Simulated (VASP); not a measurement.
# PbS (P-6m2) in VASP: G0W0 quasiparticle levels with LDA

Aim: the G0W0 quasiparticle levels of PbS with LDA.

Everything below comes from runs of VASP 6.6.1. Logs are shortened: lines on timing, memory, paths and dates and some standing lists are left out, and cuts for length are marked.

## Step 1: The cell of the first run

Symmetry: P-6m2, No. 187, hexagonal system. Conventional cell: a = 4.090 Å, b = 4.090 Å, c = 3.788 Å, α = 90.00°, β = 90.00°, γ = 120.00°. Within 4.0 Å of Pb (site symmetry -6m2) lie 6 S at 3.03 Å and 2 Pb at 3.79 Å. S (site symmetry -6m2) has 6 Pb at 3.03 Å and 2 S at 3.79 Å within 4.0 Å.

## Step 2: G0W0 quasiparticle levels, LDA

File POSCAR:

```
PbS
1.0
    4.0896977911      0.0000000000      0.0000000000
   -2.0448488956      3.5417821809      0.0000000000
    0.0000000000      0.0000000000      3.7881670000
Pb S
1 1
Direct
    0.0000000000      0.0000000000      0.0000000000
    0.6666666667      0.3333333333      0.5000000000
```

File INCAR.step1:

```
SYSTEM = PbS
ALGO = Normal
EDIFF = 1E-8
ENCUT = 500
GGA = CA
ISMEAR = 0
LASPH = .TRUE.
LCHARG = .FALSE.
LREAL = .FALSE.
LWAVE = .TRUE.
NELM = 100
PREC = Accurate
SIGMA = 0.01
```

File INCAR.step2:

```
SYSTEM = PbS
ALGO = Exact
EDIFF = 1E-8
ENCUT = 500
GGA = CA
ISMEAR = 0
ISTART = 1
LASPH = .TRUE.
LCHARG = .FALSE.
LOPTICS = .TRUE.
LREAL = .FALSE.
LWAVE = .TRUE.
NBANDS = 91
NELM = 1
PREC = Accurate
SIGMA = 0.01
```

File INCAR.step3:

```
SYSTEM = PbS
ALGO = EVGW0
EDIFF = 1E-8
ENCUT = 500
ENCUTGW = 100.0
GGA = CA
ISMEAR = 0
ISTART = 1
LASPH = .TRUE.
LCHARG = .FALSE.
LREAL = .FALSE.
LWAVE = .FALSE.
NBANDS = 91
NBANDSGW = 19
NELMGW = 1
NOMEGA = 48
PREC = Accurate
PRECFOCK = Fast
SIGMA = 0.01
```

File KPOINTS:

```
k-points
0
G
  3 3 3
  0 0 0
```

Potentials or basis: VASP PAW LDA potentials, release 64 (Pb_d_GW, S_GW).

Launch:

```bash
$ cat potpaw_LDA.64/Pb_d_GW/POTCAR potpaw_LDA.64/S_GW/POTCAR > POTCAR
$ cp INCAR.step1 INCAR
$ mpirun -np 1 vasp_std > vasp.out
$ cp INCAR.step2 INCAR
$ mpirun -np 1 vasp_std > vasp.out
$ cp INCAR.step3 INCAR
$ mpirun -np 1 vasp_std > vasp.out
```

OUTCAR:

```text
SYSTEM = PbS
   EDIFF = 1E-8
   ENCUT = 500
   ENCUTGW = 100.0
   GGA = CA
   ISMEAR = 0
   ISTART = 1
   LASPH = .TRUE.
   LREAL = .FALSE.
   NELMGW = 1
   PREC = Accurate
   PRECFOCK = Fast

 ion  position               nearest neighbor table
   1  0.000  0.000  0.000-
   2  0.667  0.333  0.500-

  LATTYP: Found a hexagonal cell.
 ALAT       =     4.0896977911
 C/A-ratio  =     0.9262706424

  Lattice vectors:

 A1 = (   4.0896977911,   0.0000000000,   0.0000000000)
 A2 = (  -2.0448488956,   3.5417821809,   0.0000000000)
 A3 = (   0.0000000000,   0.0000000000,   3.7881670000)

Analysis of symmetry for initial positions (statically):
=====================================================================
 Subroutine PRICEL returns:
 Original cell was already a primitive cell.

 Routine SETGRP: Setting up the symmetry group for a
 hexagonal supercell.

 Subroutine GETGRP returns: Found 12 space group operations
 (whereof 12 operations were pure point group operations)
 out of a pool of 24 trial point group operations.

The static configuration has the point symmetry D_3h.

Analysis of symmetry for dynamics (positions and initial velocities):
=====================================================================
 Subroutine PRICEL returns:
 Original cell was already a primitive cell.

 Routine SETGRP: Setting up the symmetry group for a
 hexagonal supercell.

 Subroutine GETGRP returns: Found 12 space group operations
 (whereof 12 operations were pure point group operations)
 out of a pool of 24 trial point group operations.

The dynamic configuration has the point symmetry D_3h.

 Subroutine INISYM returns: Found 12 space group operations
 (whereof 12 operations are pure point group operations),
 and found     1 'primitive' translations

----------------------------------------------------------------------------------------

                                     Primitive cell

  volume of cell :      54.8709

  direct lattice vectors                    reciprocal lattice vectors
     4.089697791  0.000000000  0.000000000     0.244516845  0.141171866  0.000000000
    -2.044848896  3.541782181  0.000000000     0.000000000  0.282343732  0.000000000
     0.000000000  0.000000000  3.788167000     0.000000000  0.000000000  0.263979914

  length of vectors
     4.089697791  4.089697791  3.788167000     0.282343732  0.282343732  0.263979914

  position of ions in fractional coordinates (direct lattice)
     0.000000000  0.000000000  0.000000000
     0.666666667  0.333333333  0.500000000

  ion indices of the primitive-cell ions
   primitive index   ion index
                 1           1
                 2           2

----------------------------------------------------------------------------------------

 KPOINTS: k-points

Automatic generation of k-mesh.
 Grid dimensions read from file:
 generate k-points for:    3    3    3

 Generating k-lattice:

  Cartesian coordinates                     Fractional coordinates (reciprocal lattice)
     0.081505615  0.047057289  0.000000000     0.333333333  0.000000000  0.000000000
     0.000000000  0.094114577  0.000000000     0.000000000  0.333333333  0.000000000
     0.000000000  0.000000000  0.087993305     0.000000000  0.000000000  0.333333333

  Length of vectors
     0.094114577  0.094114577  0.087993305

  Shift w.r.t. Gamma in fractional coordinates (k-lattice)
     0.000000000  0.000000000  0.000000000

 Subroutine IBZKPT returns following result:
 ===========================================

 Found      6 irreducible k-points:

 Following reciprocal coordinates:
            Coordinates               Weight
  0.000000  0.000000  0.000000      1.000000
  0.333333  0.000000  0.000000      6.000000
  0.333333  0.333333  0.000000      2.000000
  0.000000  0.000000  0.333333      2.000000
  0.333333  0.000000  0.333333     12.000000
  0.333333  0.333333  0.333333      4.000000
   k-points           NKPTS =      6   k-points in BZ     NKDIM =     27   number of bands    NBANDS=     91
   number of dos      NEDOS =    301   number of ions     NIONS =      2
   total plane-waves  NPLWV =  25200
   dimension x,y,z NGX =    30 NGY =   30 NGZ =   28
   dimension x,y,z NGXF=    60 NGYF=   60 NGZF=   56
   ions per type =               1   1
   NGX,Y,Z   is equivalent  to a cutoff of  12.19, 12.19, 12.29 a.u.
   NGXF,Y,Z  is equivalent  to a cutoff of  24.39, 24.39, 24.58 a.u.
 SYSTEM =  PbS
   PREC   = accura    normal or accurate (medium, high low for compatibility)
   ISTART =      1    job   : 0-new  1-cont  2-samecut
   ICHARG =      0    charge: 1-file 2-atom 10-const
   ISPIN  =      1    spin polarized calculation?
   LNONCOLLINEAR =      F non collinear calculations
   LSORBIT =      F    spin-orbit coupling
   LASPH  =      T    aspherical Exc in radial PAW
   ENCUT  =  500.0 eV  36.75 Ry    6.06 a.u.   7.46  7.46  6.91*2*pi/ulx,y,z
   NELM   =     60;   NELMIN=  2; NELMDL=  0     # of ELM steps
   EDIFF  = 0.1E-07   stopping-criterion for ELM
   LREAL  =      F    real-space projection
   EDIFFG = 0.1E-06   stopping-criterion for IOM
   NSW    =      0    number of steps for IOM
   IBRION =     -1    ionic relax: 0-MD 1-quasi-New 2-CG
   NFREE  =      0    steps in history (QN), initial steepest desc. (CG)
   ISIF   =      0    stress and relaxation
   ISYM   =      3    0-nonsym 1-usesym 2-fastsym
   POTIM  = 0.5000    time-step for ionic-motion
   TEBEG  =    0.0;   TEEND  =   0.0 temperature during run
   PSTRESS=    0.0 pullay stress
   NELECT =      22.0000    total number of electrons
   NUPDOWN=      -1.0000    fix difference up-down
   EMIN   =  10.00;   EMAX   =-10.00  energy-range for DOS
   EFERMI =   0.00;   METHOD = LEGACY
   ISMEAR =     0;   SIGMA  =   0.01  broadening in eV -4-tet -1-fermi 0-gaus
   EFERMI_NEDOS =   21; number of points for ismear=-14 and -15
   IALGO  =     38    algorithm
   IMIX   =      4    mixing-type and parameters
     AMIX     =   0.40;   BMIX     =  1.00
     AMIX_MAG =   1.60;   BMIX_MAG =  1.00
  volume/ion in A,a.u.               =      27.44       185.14
  Fermi-wavevector in a.u.,A,eV,Ry     =   1.207170  2.281220 19.827209  1.457259
  Thomas-Fermi vector in A             =   2.342815
   LORBIT       =      0    0 simple, 1 ext, 2 COOP (PROOUT), +10 PAW based schemes
   GGA     = CA    functional components
   LHFCALC =     T    Hartree Fock is set to
   PRECFOCK=fast      Normal, Fast or Accurate (Low or Medium for compatibility)
   ENCUT4O =  -1.0   cutoff for four orbital integrals eV
   NKREDX  =     1    reduce k-point grid by
   NKREDY  =     1    reduce k-point grid by
   NKREDZ  =     1    reduce k-point grid by
   AEXX    =    1.0000 exact exchange contribution
   HFSCREEN=    0.0000 screening length (either q_TF or 0.3 A-1)
   HFSCREENC=   0.0000 screening length for correlation (either q_TF or 0.3 A-1)
   ENCUTFOCK=  -1.0 apply spherical cutoff to Coloumb kernel
   IVDW    =     0    specifies the selected vdW correction
   LEPSILON=     F    determine dielectric tensor
   LRPA    =     F    only Hartree local field effects (RPA)
   LRPAFORCE           =     F    calculate RPA forces
   ENCUTGW             = 100.0    cutoff for response function in eV
   ENCUTGWSOFT         =  80.0    soft cutoff for Coulomb kernel in GW response function in eV
   ENCUTLF             =  -1.0    cutoff for local field effects
   NELMGW              =     1    number of iterations in solving QP/BSE equation
   NELMHF              =     1    number of iterations in the inner HF iteration
   NKREDLFX            =     1    NKREDLFY  =   1   NKREDLFZ  =   1
 non-spin polarized calculation
 Gauss-broadening in eV      SIGMA  =   0.01
  energy-cutoff  :      500.00
  volume of cell :       54.87
 maximum number of plane-waves:      1409
 NGX is ok and might be reduce to    30
  NGX = 18; NGY = 18; NGZ = 16
   NGX = 15   NGY = 15   NGZ = 13
 maximum number of plane-waves:       133
 NGX is ok and might be reduce to    14

 QP shifts <psi_nk| G(iteration)W_0 |psi_nk>: iteration 1
 for sc-GW calculations column KS-energies equals QP-energies in previous step
 and V_xc(KS)=  KS-energies - (<T + V_ion + V_H > + <T+V_H+V_ion>^1  + <V_x>^1)

 k-point   1 :       0.0000    0.0000    0.0000
  band No.  KS-energies  QP-energies   sigma(KS)   V_xc(KS)     V^pw_x(r,r')   Z            occupation Imag(sigma)

      1    -135.8227    -163.5109     -29.0795       6.2351     -36.1228       0.7840       2.0000       1.2194
      2     -13.7787     -22.4091     -20.5442      -9.8197     -25.1361       0.8047       2.0000       1.1176
      3     -13.7568     -22.4574     -20.6370      -9.8315     -25.2168       0.8052       2.0000       1.1150
      4     -13.7568     -22.4574     -20.6370      -9.8315     -25.2168       0.8052       2.0000       1.1150
      5     -13.6571     -22.3693     -20.7125      -9.8576     -25.3285       0.8026       2.0000       1.1095
      6     -13.6571     -22.3693     -20.7125      -9.8576     -25.3285       0.8026       2.0000       1.1095
[... 11 lines left out ...]
     18      13.9256      15.0452      -8.7724     -10.0944      -4.2228       0.8469       0.0000      -1.1902
     19      14.2307      15.6410      -9.3479     -11.0459      -4.7433       0.8306       0.0000      -1.0802

 k-point   2 :       0.3333    0.0000    0.0000
  band No.  KS-energies  QP-energies   sigma(KS)   V_xc(KS)     V^pw_x(r,r')   Z            occupation Imag(sigma)

      1    -135.8228    -163.5128     -29.0794       6.2341     -36.1229       0.7841       2.0000       1.2194
      2     -13.7861     -22.4265     -20.5632      -9.8372     -25.1648       0.8056       2.0000       1.1325
      3     -13.7471     -22.3968     -20.5863      -9.8336     -25.1821       0.8044       2.0000       1.1195
      4     -13.7076     -22.4311     -20.6952      -9.8389     -25.2679       0.8036       2.0000       1.1022
      5     -13.6823     -22.3822     -20.6838      -9.8574     -25.3082       0.8036       2.0000       1.1220
      6     -13.6626     -22.3719     -20.7057      -9.8572     -25.3233       0.8028       2.0000       1.1112
[... 11 lines left out ...]
     18      13.9381      15.1674      -9.3119     -10.7810      -4.8170       0.8367       0.0000      -1.0766
     19      14.4205      15.4718      -7.9875      -9.2230      -3.4960       0.8509       0.0000      -1.1729

 k-point   3 :       0.3333    0.3333    0.0000
  band No.  KS-energies  QP-energies   sigma(KS)   V_xc(KS)     V^pw_x(r,r')   Z            occupation Imag(sigma)

      1    -135.8227    -163.5045     -29.0795       6.2352     -36.1229       0.7839       2.0000       1.2194
      2     -13.7534     -22.3901     -20.5933      -9.8638     -25.2121       0.8050       2.0000       1.1428
      3     -13.7437     -22.3972     -20.5889      -9.8265     -25.1787       0.8040       2.0000       1.1126
      4     -13.7185     -22.4385     -20.6744      -9.8314     -25.2470       0.8042       2.0000       1.1029
      5     -13.6844     -22.3884     -20.6842      -9.8594     -25.3114       0.8041       2.0000       1.1260
      6     -13.6756     -22.3766     -20.6875      -9.8546     -25.3072       0.8032       2.0000       1.1142
[... 11 lines left out ...]
     18      11.8338      12.5910      -8.2790      -9.1823      -3.9777       0.8382       0.0000      -0.9467
     19      17.2924      18.6616      -7.7444      -9.3531      -2.9862       0.8511       0.0000      -1.3242

 k-point   4 :       0.0000    0.0000    0.3333
  band No.  KS-energies  QP-energies   sigma(KS)   V_xc(KS)     V^pw_x(r,r')   Z            occupation Imag(sigma)

      1    -135.8227    -163.5181     -29.0795       6.2346     -36.1228       0.7843       2.0000       1.2194
      2     -13.7502     -22.4509     -20.6423      -9.8310     -25.2185       0.8048       2.0000       1.1085
      3     -13.7502     -22.4509     -20.6423      -9.8310     -25.2185       0.8048       2.0000       1.1085
      4     -13.6925     -22.3848     -20.6727      -9.8562     -25.2967       0.8036       2.0000       1.1210
      5     -13.6925     -22.3848     -20.6727      -9.8562     -25.2967       0.8036       2.0000       1.1210
      6     -13.6867     -22.3800     -20.6368      -9.8282     -25.2183       0.8043       2.0000       1.1033
[... 11 lines left out ...]
     18      12.4939      13.5180      -8.5841      -9.8056      -4.2376       0.8384       0.0000      -0.9921
     19      12.8297      13.7566      -8.2130      -9.3039      -3.8283       0.8497       0.0000      -1.0917

 k-point   5 :       0.3333    0.0000    0.3333
  band No.  KS-energies  QP-energies   sigma(KS)   V_xc(KS)     V^pw_x(r,r')   Z            occupation Imag(sigma)

      1    -135.8227    -163.5134     -29.0794       6.2348     -36.1228       0.7841       2.0000       1.2194
      2     -13.7713     -22.4060     -20.5740      -9.8530     -25.1948       0.8054       2.0000       1.1434
      3     -13.7453     -22.3810     -20.5892      -9.8623     -25.2340       0.8051       2.0000       1.1499
      4     -13.7047     -22.4183     -20.6878      -9.8445     -25.2764       0.8036       2.0000       1.1097
      5     -13.6995     -22.3985     -20.6744      -9.8502     -25.2839       0.8037       2.0000       1.1161
      6     -13.6546     -22.3672     -20.6851      -9.8358     -25.2637       0.8031       2.0000       1.0957
[... 11 lines left out ...]
     18      14.9226      16.1170      -8.4823      -9.8878      -3.9003       0.8498       0.0000      -1.1986
     19      15.9911      17.3667      -8.7222     -10.3409      -3.9941       0.8499       0.0000      -1.3115

 k-point   6 :       0.3333    0.3333    0.3333
  band No.  KS-energies  QP-energies   sigma(KS)   V_xc(KS)     V^pw_x(r,r')   Z            occupation Imag(sigma)

      1    -135.8226    -163.5095     -29.0794       6.2355     -36.1228       0.7840       2.0000       1.2194
      2     -13.7710     -22.3146     -20.5113      -9.8995     -25.2090       0.8051       2.0000       1.1898
      3     -13.7251     -22.4355     -20.6652      -9.8426     -25.2548       0.8048       2.0000       1.1174
      4     -13.7204     -22.4021     -20.6364      -9.8531     -25.2701       0.8051       2.0000       1.1374
      5     -13.7145     -22.4374     -20.6796      -9.8319     -25.2504       0.8041       2.0000       1.1009
      6     -13.6449     -22.3604     -20.6962      -9.8374     -25.2743       0.8026       2.0000       1.0938
[... 11 lines left out ...]
     18      15.0442      15.9159      -7.7252      -8.7423      -3.2563       0.8570       0.0000      -1.2108
     19      16.1230      17.5333      -8.9522     -10.6184      -4.1839       0.8464       0.0000      -1.2956
```

Wall time 2 min (1 thread of Intel Xeon 6975P-C, shared host); peak memory 0.54 GiB.

Results:

| Quantity | Value |
| --- | --- |
| Band gap on the k mesh, mean-field level | 0.57 eV, indirect (least direct gap 1.60 eV) |
| Quasiparticle gap | 1.48 eV |
| Least direct quasiparticle gap | 2.68 eV |

Caveat: the k points lie up to 0.59 Å⁻¹ apart; screening cutoff and mesh are small and nothing is extrapolated, so the quasiparticle values aren't converged; spin-orbit coupling is left out, which moves the levels of the heavy elements.

A closer look at the VASP input:

The output of the VASP run above holds a warning:

```
Automatic setting of frequency mesh for GW failed. Frequency mesh
properly not suitable for determining QP energies. Consider
increasing number of kpoints.
```

The frequency grid, with NOMEGA = 48 and OMEGAMAX left to VASP, is too coarse for a Kohn–Sham gap of 0.57 eV. The warning speaks of k-points, but it appears when OMEGAMAX/NOMEGA is more than about half the Kohn–Sham gap, and a denser frequency grid ends it on the same k mesh.

The run was repeated with these lines in the INCAR, all else as before:

```
NOMEGA = 128
OMEGAMAX = 30
```

The warning no longer appears. A third run, with NOMEGA = 224, tests whether that is enough.

|  | first run | second run | third run |
| --- | --- | --- | --- |
| quasiparticle gap (eV) | 1.48 | 0.80 | 0.79 |
| least direct quasiparticle gap (eV) | 2.68 | 1.92 | 1.91 |

The coarse grid made the gap 0.68 eV wider than the second run's. Refining further moves it by only 0.01 eV, so about 0.79 eV is the value to keep from these settings. The k mesh, the bands and the response cutoff are unchanged, so this says nothing about their convergence.

All runs used VASP 6.6.1, the later ones in a build with local bug fixes that don't change this comparison. The second took 120 s on one core of an Intel Xeon Platinum 8375C, on a shared host.
